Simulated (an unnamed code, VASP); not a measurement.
**GeSe2 in two plane-wave programs**

Wanted: the spread between two codes on one cell, functional and k mesh. The cell is taken from a series of runs on this material, whose earlier steps may have relaxed, scaled, displaced or heated it; both programs get it as it stands.

Main program and level: unnamed code; plane waves, with VASP 6.6.1 beside it; PBE.

**1. The starting structure**

The cell holds 3 atoms: 1 Ge and 2 Se. Cell: a = 3.534 Å, b = 3.508 Å, c = 30.460 Å, α = 90.0°, β = 90.0°, γ = 120.2°. Vacuum lies along c.

**2. VASP: zone-centre phonons, PBE**

Second derivatives magnify differences that forces hide, and they need a tight electronic threshold.

Lines of VASP's logs that name or quote its potential files are left out.

INCAR reads:

```
SYSTEM = GeSe2
PREC = Accurate
ENCUT = 500
EDIFF = 1E-08
NELM = 120
ISMEAR = 1
SIGMA = 0.2
LREAL = .FALSE.
ALGO = Normal
GGA = PE
NBANDS = 19
LORBIT = 11
LWAVE = .FALSE.
LCHARG = .FALSE.
ISIF = 2
LDIPOL = .TRUE.
IDIPOL = 3
DIPOL = 0.5 0.5 0.328
LVHAR = .TRUE.
IBRION = 8
LASPH = .TRUE.
GGA_COMPAT = .FALSE.
NELMDL = -8
KPAR = 2
```

POSCAR reads:

```
GeSe2
1.0
    3.5341328992      0.0000000000      0.0000000000
   -1.7670664496      3.0300423824      0.0000000000
    0.0000000000      0.0000000000     30.4600000000
Ge Se
1 2
Direct
    0.3331113442      0.6662226884      0.3282994091
    0.6667776612      0.3335553225      0.3837638356
    0.6667776612      0.3335553225      0.2728349826
```

KPOINTS reads:

```
Automatic mesh
0
Gamma
15 15 1
0 0 0
```

PAW data sets: Ge_d and Se (PBE family, release 64).

Run with:

```sh
> mpirun -np 2 vasp_std
```

Numbers of over 12 decimals in the logs are rounded to 6 here.

Output:

```text
[banner, memory and clock lines left out]
running    2 mpi-ranks, on    1 nodes
 distrk:  each k-point on    1 cores,    2 groups
 distr:  one band on    1 cores,    1 groups

 POSCAR found type information on POSCAR GeSe
 POSCAR found :  2 types and       3 ions
 LDA part: xc-table for (Slater+PW92), standard interpolation
 POSCAR, INCAR and KPOINTS ok, starting setup
 FFT: planning ... GRIDC
 FFT: planning ... GRID_SOFT
 FFT: planning ... GRID
 WAVECAR not read
 entering main loop
       N       E                     dE             d eps       ncg     rms          rms(c)
DAV:   1     0.183091505747E+03    0.18309E+03   -0.10783E+04  2691   0.119E+03
DAV:   2     0.133871162312E+02   -0.16970E+03   -0.16409E+03  3296   0.235E+02
DAV:   3    -0.103326759739E+02   -0.23720E+02   -0.23515E+02  3217   0.106E+02
DAV:   4    -0.111358830821E+02   -0.80321E+00   -0.80142E+00  3304   0.247E+01
DAV:   5    -0.111709656165E+02   -0.35083E-01   -0.35080E-01  3646   0.484E+00
DAV:   6    -0.111713051117E+02   -0.33950E-03   -0.33949E-03  3416   0.428E-01
DAV:   7    -0.111713281347E+02   -0.23023E-04   -0.23023E-04  3753   0.106E-01
DAV:   8    -0.111713285124E+02   -0.37771E-06   -0.37755E-06  3451   0.112E-02    0.433E+00
DAV:   9    -0.110434167754E+02    0.12791E+00   -0.27722E-01  3597   0.558E+00    0.268E+00
DAV:  10    -0.110241292260E+02    0.19288E-01   -0.11970E-01  2671   0.179E+00    0.286E-01
DAV:  11    -0.110239318033E+02    0.19742E-03   -0.98862E-03  2765   0.828E-01    0.184E-01
DAV:  12    -0.110238749691E+02    0.56834E-04   -0.68448E-04  3008   0.173E-01    0.754E-02
DAV:  13    -0.110238971971E+02   -0.22228E-04   -0.25843E-04  3067   0.101E-01    0.257E-02
DAV:  14    -0.110239285019E+02   -0.31305E-04   -0.54180E-05  2732   0.491E-02    0.125E-02
[...]
DAV:  20    -0.110241097002E+02   -0.75033E-05   -0.13626E-07  2588   0.130E-03    0.676E-04
DAV:  21    -0.110241120208E+02   -0.23206E-05   -0.27168E-08  2725   0.993E-04    0.248E-04
DAV:  22    -0.110241132557E+02   -0.12349E-05   -0.33390E-08  2529   0.516E-04    0.166E-04
DAV:  23    -0.110241137413E+02   -0.48562E-06   -0.19984E-09  2695   0.249E-04    0.138E-04
DAV:  24    -0.110241143293E+02   -0.58801E-06   -0.65636E-09  2096   0.257E-04    0.384E-05
DAV:  25    -0.110241144265E+02   -0.97186E-07    0.13184E-09  2604   0.107E-04    0.576E-05
DAV:  26    -0.110241145293E+02   -0.10275E-06    0.10120E-09  2413   0.109E-04    0.122E-05
DAV:  27    -0.110241145358E+02   -0.64920E-08    0.17302E-09  2172   0.482E-05
   1 F= -.11024115E+02 E0= -.11025972E+02  d E =0.557202E-02
 Linear response reoptimize wavefunctions to high precision
DAV:   1    -0.110241145428E+02   -0.70022E-08    0.17231E-09  2318   0.354E-05
DAV:   2    -0.110241145428E+02   -0.25466E-10    0.17538E-09  1763   0.201E-05
DAV:   3    -0.110241145428E+02    0.54570E-11    0.17581E-09  1588   0.148E-05
 Linear response DOF=           6
 Linear response progress:
  Degree of freedom:   1/  6
       N       E                     dE             d eps       ncg     rms          rms(c)
RMM:   1    -0.183324147750E+00   -0.18332E+00    0.66502E+00  4865   0.539E+01
RMM:   2    -0.189227662228E+00   -0.59035E-02   -0.10007E-02  7973   0.735E-01    0.518E-02
RMM:   3    -0.189163712500E+00    0.63950E-04   -0.59262E-04  8398   0.215E-01    0.318E-02
RMM:   4    -0.188905270276E+00    0.25844E-03   -0.68420E-05  8559   0.904E-02    0.318E-03
RMM:   5    -0.188909659120E+00   -0.43888E-05   -0.10835E-05  9119   0.344E-02    0.168E-03
RMM:   6    -0.188919611758E+00   -0.99526E-05   -0.22748E-06  9248   0.135E-02    0.514E-04
RMM:   7    -0.188922938136E+00   -0.33264E-05   -0.49258E-07  9306   0.504E-03    0.223E-04
RMM:   8    -0.188923199635E+00   -0.26150E-06   -0.25093E-07  9181   0.226E-03    0.354E-05
RMM:   9    -0.188923514002E+00   -0.31437E-06   -0.16465E-07  9523   0.927E-04    0.236E-05
RMM:  10    -0.188923591229E+00   -0.77228E-07   -0.10095E-07  9351   0.439E-04    0.659E-06
RMM:  11    -0.188923673530E+00   -0.82301E-07   -0.64662E-08  9727   0.211E-04    0.443E-06
RMM:  12    -0.188923733049E+00   -0.59518E-07   -0.47480E-08  9709   0.111E-04    0.165E-06
RMM:  13    -0.188923716718E+00    0.16331E-07   -0.31807E-08  9088   0.598E-05    0.174E-06
RMM:  14    -0.188923739795E+00   -0.23077E-07   -0.23175E-08  9243   0.343E-05    0.314E-07
RMM:  15    -0.188923732411E+00    0.73845E-08   -0.15185E-08  6795   0.210E-05    0.111E-06
 first order change of Fermi-energy   0.20902E-04
 force on displaced ion       1 direction 1 :  -3.122   0.001   0.000
 Linear response progress:
  Degree of freedom:   2/  6
       N       E                     dE             d eps       ncg     rms          rms(c)
RMM:   1    -0.183184415418E+00   -0.18318E+00    0.66757E+00  2755   0.540E+01
RMM:   2    -0.189089623142E+00   -0.59052E-02   -0.99598E-03  4505   0.736E-01    0.518E-02
RMM:   3    -0.189033246334E+00    0.56377E-04   -0.60503E-04  4730   0.215E-01    0.318E-02
RMM:   4    -0.188775149073E+00    0.25810E-03   -0.77167E-05  4846   0.908E-02    0.329E-03
RMM:   5    -0.188776585908E+00   -0.14368E-05   -0.12899E-05  5212   0.348E-02    0.167E-03
RMM:   6    -0.188785899406E+00   -0.93135E-05   -0.20287E-06  5278   0.135E-02    0.518E-04
RMM:   7    -0.188789449189E+00   -0.35498E-05   -0.42072E-07  5237   0.506E-03    0.216E-04
[...]
RMM:  13    -0.206872422764E+00    0.12259E-05    0.18017E-06  5335   0.232E-03    0.633E-04
RMM:  14    -0.206871773902E+00    0.64886E-06    0.17811E-06  5427   0.938E-04    0.480E-04
RMM:  15    -0.206867609658E+00    0.41642E-05    0.75273E-07  5179   0.862E-04    0.225E-04
RMM:  16    -0.206867299488E+00    0.31017E-06    0.65047E-07  5240   0.357E-04    0.159E-04
RMM:  17    -0.206867329161E+00   -0.29673E-07    0.31835E-07  5233   0.245E-04    0.548E-05
RMM:  18    -0.206866588793E+00    0.74037E-06    0.31790E-07  5434   0.165E-04    0.249E-05
RMM:  19    -0.206866475303E+00    0.11349E-06    0.21551E-07  5242   0.837E-05    0.264E-05
RMM:  20    -0.206866271412E+00    0.20389E-06    0.13455E-07  5271   0.607E-05    0.532E-06
RMM:  21    -0.206866232010E+00    0.39402E-07    0.71802E-08  5409   0.331E-05    0.783E-06
RMM:  22    -0.206866275579E+00   -0.43569E-07    0.48082E-08  5118   0.195E-05    0.165E-06
RMM:  23    -0.206866279322E+00   -0.37437E-08    0.30170E-08  5299   0.112E-05    0.162E-06
 first order change of Fermi-energy   0.45648E+00
 force on displaced ion       1 direction 3 :   0.000  -0.014   4.935
 Linear response progress:
  Degree of freedom:   4/  6
       N       E                     dE             d eps       ncg     rms          rms(c)
RMM:   1    -0.741940407029E-01   -0.74194E-01    0.45514E-02  9586   0.128E+00
RMM:   2    -0.740007270918E-01    0.19331E-03   -0.38455E-03  7498   0.327E-01    0.833E-02
RMM:   3    -0.742319588277E-01   -0.23123E-03   -0.15424E-04  7792   0.725E-02    0.446E-02
RMM:   4    -0.745363047858E-01   -0.30435E-03   -0.45481E-05  8502   0.408E-02    0.614E-03
RMM:   5    -0.745435233580E-01   -0.72186E-05   -0.18889E-06  8849   0.873E-03    0.210E-03
RMM:   6    -0.745402164121E-01    0.33069E-05   -0.21681E-07  8782   0.249E-03    0.982E-04
RMM:   7    -0.745416999074E-01   -0.14835E-05   -0.29670E-08  8763   0.938E-04    0.672E-04
RMM:   8    -0.745453113780E-01   -0.36115E-05   -0.66373E-08  8730   0.609E-04    0.119E-04
RMM:   9    -0.745460203772E-01   -0.70900E-06   -0.58692E-08  9106   0.175E-04    0.445E-05
RMM:  10    -0.745458992131E-01    0.12116E-06   -0.41206E-09  8792   0.764E-05    0.889E-06
RMM:  11    -0.745459558564E-01   -0.56643E-07   -0.45542E-08  9400   0.228E-05    0.502E-06
RMM:  12    -0.745460002430E-01   -0.44387E-07    0.39396E-09  8679   0.986E-06    0.102E-06
RMM:  13    -0.745460018705E-01   -0.16275E-08    0.11092E-08  7604   0.244E-06    0.376E-07
 first order change of Fermi-energy  -0.41325E-04
 force on displaced ion       2 direction 1 :   0.231   0.007  -0.000
 Linear response progress:
  Degree of freedom:   5/  6
       N       E                     dE             d eps       ncg     rms          rms(c)
RMM:   1    -0.740731619675E-01   -0.74073E-01    0.43491E-02  5417   0.128E+00
RMM:   2    -0.737252134436E-01    0.34795E-03   -0.39546E-03  4263   0.331E-01    0.830E-02
RMM:   3    -0.739602720083E-01   -0.23506E-03   -0.15407E-04  4403   0.728E-02    0.445E-02
RMM:   4    -0.742646550414E-01   -0.30438E-03   -0.47383E-05  4890   0.408E-02    0.681E-03
RMM:   5    -0.742696627509E-01   -0.50077E-05   -0.32261E-06  4920   0.882E-03    0.495E-03
RMM:   6    -0.742695930828E-01    0.69668E-07   -0.44577E-07  4883   0.470E-03    0.135E-03
RMM:   7    -0.742686678592E-01    0.92522E-06   -0.67997E-08  5049   0.130E-03    0.566E-04
RMM:   8    -0.742736883442E-01   -0.50205E-05   -0.14855E-08  4917   0.683E-04    0.970E-05
RMM:   9    -0.742739483942E-01   -0.26005E-06   -0.74888E-09  5101   0.178E-04    0.358E-05
RMM:  10    -0.742738374903E-01    0.11090E-06   -0.45587E-09  4951   0.828E-05    0.983E-06
RMM:  11    -0.742738751791E-01   -0.37689E-07   -0.13352E-08  5149   0.220E-05    0.444E-06
RMM:  12    -0.742739190119E-01   -0.43833E-07    0.23143E-09  4990   0.126E-05    0.117E-06
RMM:  13    -0.742739254493E-01   -0.64373E-08   -0.16916E-09  4657   0.410E-06    0.851E-07
 first order change of Fermi-energy  -0.50302E-02
 force on displaced ion       2 direction 2 :   0.000   0.168  -0.046
 Linear response progress:
  Degree of freedom:   6/  6
       N       E                     dE             d eps       ncg     rms          rms(c)
RMM:   1    -0.145527969821E+00   -0.14553E+00   -0.27331E-02  5552   0.177E+00
RMM:   2    -0.120970238914E+00    0.24558E-01   -0.15094E-02  4872   0.594E-01    0.312E-01
RMM:   3    -0.126675314324E+00   -0.57051E-02   -0.18216E-02  4900   0.419E-01    0.447E-01
RMM:   4    -0.113293621328E+00    0.13382E-01   -0.36484E-03  5027   0.228E-01    0.578E-02
RMM:   5    -0.113290261426E+00    0.33599E-05   -0.26038E-04  4854   0.653E-02    0.195E-02
RMM:   6    -0.113414477479E+00   -0.12422E-03   -0.10868E-05  5029   0.160E-02    0.107E-02
RMM:   7    -0.113547204333E+00   -0.13273E-03   -0.68370E-06  4947   0.103E-02    0.260E-03
RMM:   8    -0.113587034535E+00   -0.39830E-04   -0.77726E-07  4765   0.341E-03    0.145E-03
RMM:   9    -0.113644589463E+00   -0.57555E-04   -0.16101E-06  5089   0.342E-03    0.744E-04
RMM:  10    -0.113670935549E+00   -0.26346E-04   -0.11325E-06  4713   0.235E-03    0.388E-04
RMM:  11    -0.113678918144E+00   -0.79826E-05   -0.26071E-07  5263   0.108E-03    0.202E-04
RMM:  12    -0.113681808759E+00   -0.28906E-05   -0.29175E-07  4878   0.996E-04    0.105E-04
RMM:  13    -0.113681483939E+00    0.32482E-06   -0.82958E-08  5191   0.423E-04    0.650E-05
RMM:  14    -0.113680445333E+00    0.10386E-05   -0.85160E-08  4894   0.363E-04    0.350E-05
RMM:  15    -0.113679215781E+00    0.12296E-05   -0.28464E-08  5222   0.156E-04    0.266E-05
RMM:  16    -0.113678195233E+00    0.10205E-05   -0.51701E-08  5197   0.112E-04    0.106E-05
RMM:  17    -0.113677654140E+00    0.54109E-06   -0.70946E-08  5194   0.567E-05    0.478E-06
RMM:  18    -0.113677464636E+00    0.18950E-06   -0.50273E-09  5122   0.273E-05    0.241E-06
RMM:  19    -0.113677447191E+00    0.17446E-07   -0.66356E-09  5067   0.155E-05    0.134E-06
RMM:  20    -0.113677473796E+00   -0.26605E-07   -0.51398E-09  4753   0.102E-05    0.101E-06
RMM:  21    -0.113677527103E+00   -0.53307E-07   -0.44485E-09  4759   0.666E-06    0.971E-07
RMM:  22    -0.113677571412E+00   -0.44309E-07   -0.54889E-10  4584   0.347E-06    0.470E-07
RMM:  23    -0.113677610008E+00   -0.38596E-07   -0.12962E-09  4161   0.270E-06    0.172E-07
RMM:  24    -0.113677616536E+00   -0.65283E-08   -0.70028E-10  2860   0.132E-06    0.868E-08
 first order change of Fermi-energy  -0.20668E+00
 force on displaced ion       2 direction 3 :   0.000  -0.049  -8.250
 Linear response finished
```

OUTCAR, selected parts (step 2):

```text
ion  position               nearest neighbor table
   1  0.333  0.666  0.328-   3 2.63   2 2.63   3 2.64   2 2.64   3 2.64   2 2.64
   2  0.667  0.334  0.384-   1 2.63   1 2.64   1 2.64
   3  0.667  0.334  0.273-   1 2.63   1 2.64   1 2.64

  LATTYP: Found a base centered orthorhombic cell.
 ALAT       =     3.5341328992
 B/A-ratio  =     1.7147302995
 C/A-ratio  =     8.6188043486

 Subroutine GETGRP returns: Found  4 space group operations
 (whereof  2 operations were pure point group operations)

The static configuration has the point symmetry C_1h.
 The point group associated with its full space group is C_2v.

 Found     64 irreducible k-points:

   k-points           NKPTS =     64   k-points in BZ     NKDIM =     64   number of bands    NBANDS=     19

   dimension x,y,z NGX =    28 NGY =   28 NGZ =  224
   dimension x,y,z NGXF=    56 NGYF=   56 NGZF=  448

   ENCUT  =  500.0 eV  36.75 Ry    6.06 a.u.   6.44  6.40 55.54*2*pi/ulx,y,z

   NELECT =      26.0000    total number of electrons

 k-points in reciprocal lattice and weights: Automatic mesh
   0.00000000  0.00000000  0.00000000       0.004
   0.06666667  0.00000000  0.00000000       0.018
   0.13333333  0.00000000  0.00000000       0.018
   0.20000000  0.00000000  0.00000000       0.018
   0.26666667  0.00000000  0.00000000       0.018
   0.33333333  0.00000000  0.00000000       0.018
   0.40000000  0.00000000  0.00000000       0.018
   0.46666667  0.00000000  0.00000000       0.018
   0.00000000  0.06666667  0.00000000       0.009
[...]
0.00000000  0.46666667  0.00000000       0.009
   0.06666667  0.46666667  0.00000000       0.009

 dipolmoment           0.000000      0.000000      0.000000 electrons x Angstroem

 average (electrostatic) potential at core
       1 -83.1190       2 -61.6961       3 -61.6961

  Total        0.1515780      0.4591444      0.0368710      0.0000000      0.0000000      0.0000000
  in kB        0.7445352      2.2552694      0.1811065      0.0000000      0.0000000      0.0000000
  external PRESSURE =       1.0603037 kB  Pullay stress =       0.0000000 kB

  energy-cutoff  :      500.00
  volume of cell :      326.18
      direct lattice vectors                 reciprocal lattice vectors
     3.534132899  0.000000000  0.000000000     0.282954837  0.165014193  0.000000000
    -1.767066450  3.030042382  0.000000000     0.000000000  0.330028387  0.000000000
     0.000000000  0.000000000 30.460000000     0.000000000  0.000000000  0.032829941

 POSITION                                       TOTAL-FORCE (eV/Angst)
 -----------------------------------------------------------------------------------
      0.00000      2.01868     10.00000        -0.000000     -0.000333      0.000000
      1.76707      1.01069     11.68945         0.000000      0.000167      0.015950
      1.76707      1.01069      8.31055         0.000000      0.000167     -0.015950
 -----------------------------------------------------------------------------------
    total drift:                               -0.000002     -0.000243     -0.000135

 Eigenvectors and eigenvalues of the dynamical matrix
 ----------------------------------------------------

   1 f  =    5.401683 THz    33.939778 2PiTHz  180.180766 cm-1    22.339558 meV
             X         Y         Z           dx          dy          dz
      0.000000  2.018683 10.000000    -0.000000    0.023686   -0.000000
      1.767066  1.010687 11.689446     0.000000   -0.011129   -0.706821
      1.767066  1.010687  8.310554     0.000000   -0.011129    0.706821

   2 f  =    4.958802 THz    31.157071 2PiTHz  165.407828 cm-1    20.507948 meV
             X         Y         Z           dx          dy          dz
      0.000000  2.018683 10.000000     0.000000   -0.000000   -0.247384
      1.767066  1.010687 11.689446    -0.000000    0.003143    0.685121
      1.767066  1.010687  8.310554    -0.000000   -0.003143    0.685121

   3 f  =    4.033536 THz    25.343456 2PiTHz  134.544290 cm-1    16.681358 meV
             X         Y         Z           dx          dy          dz
      0.000000  2.018683 10.000000     0.000000    0.823613    0.000000
      1.767066  1.010687 11.689446    -0.000000   -0.400533    0.020106
      1.767066  1.010687  8.310554    -0.000000   -0.400533   -0.020106

   4 f  =    3.939965 THz    24.755528 2PiTHz  131.423074 cm-1    16.294377 meV
             X         Y         Z           dx          dy          dz
      0.000000  2.018683 10.000000    -0.822778    0.000000    0.000000
      1.767066  1.010687 11.689446     0.401893   -0.000000    0.000000
      1.767066  1.010687  8.310554     0.401893   -0.000000    0.000000

   5 f/i=    0.026632 THz     0.167332 2PiTHz    0.888339 cm-1     0.110140 meV
             X         Y         Z           dx          dy          dz
      0.000000  2.018683 10.000000    -0.000000    0.566658    0.000000
      1.767066  1.010687 11.689446    -0.000000    0.582623    0.000321
      1.767066  1.010687  8.310554    -0.000000    0.582623   -0.000321

   6 f/i=    0.034094 THz     0.214216 2PiTHz    1.137240 cm-1     0.141000 meV
             X         Y         Z           dx          dy          dz
      0.000000  2.018683 10.000000     0.568362    0.000000    0.000000
      1.767066  1.010687 11.689446     0.581792    0.000000    0.000000
      1.767066  1.010687  8.310554     0.581792    0.000000   -0.000000

   7 f/i=    2.502735 THz    15.725151 2PiTHz   83.482269 cm-1    10.350478 meV
             X         Y         Z           dx          dy          dz
      0.000000  2.018683 10.000000    -0.000000   -0.000000   -0.009533
      1.767066  1.010687 11.689446    -0.000000    0.707057   -0.004965
      1.767066  1.010687  8.310554     0.000000   -0.707057   -0.004965

   8 f/i=    2.538965 THz    15.952785 2PiTHz   84.690745 cm-1    10.500309 meV
             X         Y         Z           dx          dy          dz
      0.000000  2.018683 10.000000     0.000000   -0.000000   -0.000000
      1.767066  1.010687 11.689446     0.707107    0.000000   -0.000000
      1.767066  1.010687  8.310554    -0.707107   -0.000000   -0.000000

   9 f/i=    4.393105 THz    27.602695 2PiTHz  146.538224 cm-1    18.168416 meV
             X         Y         Z           dx          dy          dz
      0.000000  2.018683 10.000000     0.000000   -0.000000   -0.968871
      1.767066  1.010687 11.689446    -0.000000   -0.007759   -0.174885
      1.767066  1.010687  8.310554     0.000000    0.007759   -0.174885

 ELASTIC MODULI CONTR FROM IONIC RELAXATION (kBar)
 Direction    XX          YY          ZZ          XY          YZ          ZX
 --------------------------------------------------------------------------------
 XX         -80.4302    -83.0262   -192.6064      0.0000      0.0000      0.0000
 YY         -83.0262    -88.4557   -201.9511      0.0000     -0.0000      0.0000
 ZZ        -192.6064   -201.9511   -464.7935      0.0000      0.0000      0.0000
 XY           0.0000      0.0000      0.0000     -0.2495     -0.0000      0.0000
 YZ           0.0000     -0.0000      0.0000     -0.0000     -0.0034      0.0000
 ZX           0.0000      0.0000      0.0000     -0.0000      0.0000      0.0000
 --------------------------------------------------------------------------------

 vacuum level on the upper side and lower side of the slab         2.013         2.013
```

Energies printed during the response cycles are not total energies of the cell.

**Going back: the dipole correction in a response run**

The input of VASP's phonon run in step 2 combines linear response (IBRION = 8) with the dipole correction (LDIPOL). VASP doesn't warn of that, but in this version the combination can spoil the modes that move atoms along the normal. The modes show it: a free slab can be moved in any direction at no cost, so three of them must be zero, yet only two lie within 10 cm⁻¹ of zero.

The rerun leaves the dipole correction out. Changes to INCAR:

```diff
-LDIPOL = .TRUE.
-IDIPOL = 3
-DIPOL = 0.5 0.5 0.328
-LVHAR = .TRUE.
-KPAR = 2
+KPAR = 8
```

KPAR shares the k points among the ranks. The runs of the test:

| run | LDIPOL |
| --- | --- |
| first run | on |
| rerun | off |
| finite displacements | on |

The modes in cm⁻¹, with imaginary ones negative and each column sorted, so that a row need not be the same vibration throughout:

| no. | first run | rerun | finite displacements |
| --- | --- | --- | --- |
| 1 | -146.5 | -84.7 | -84.8 |
| 2 | -84.7 | -83.5 | -83.6 |
| 3 | -83.5 | -1.1 | -0.5 |
| 4 | -1.1 | -0.9 | -0.4 |
| 5 | -0.9 | -0.7 | -0.4 |
| 6 | 131.4 | 131.4 | 132.4 |
| 7 | 134.5 | 134.5 | 135.3 |
| 8 | 165.4 | 170.3 | 171.0 |
| 9 | 180.2 | 180.0 | 180.0 |

Finite displacements (IBRION = 6) are an independent check, and do work with the dipole correction. Row by row, the rerun and that check differ by at most 1.1 cm⁻¹. The first run was on 2 MPI ranks of Intel Xeon Platinum 8488C (Sapphire Rapids), shared host. The new runs used another build of VASP 6.6.1, on 8 MPI ranks of AMD EPYC (Zen 3) in a virtual machine, shared host.

Row by row, the first run and the rerun differ most at no. 1 (-146.5 against -84.7 cm⁻¹) and no. 3 (-83.5 against -1.1 cm⁻¹). The new values replace the first ones. The other numbers above are still those of the first settings.

(Continued in part 2 of 2.)

[Lines on the potential files, build, host, timing and source positions are cut from VASP's logs without a mark.]

[Logs are printed without paths, hosts, clocks, repeated set-up lines and the standing remarks that a program may print on its own settings, such as how far it seeks lower states.]

[Hosts, paths, dates, database ids (printed as entryN), source tags and the programs' standing remarks are cut or masked in the printed files.]

[VASP runs that did not converge can be left out without a line of their own.]
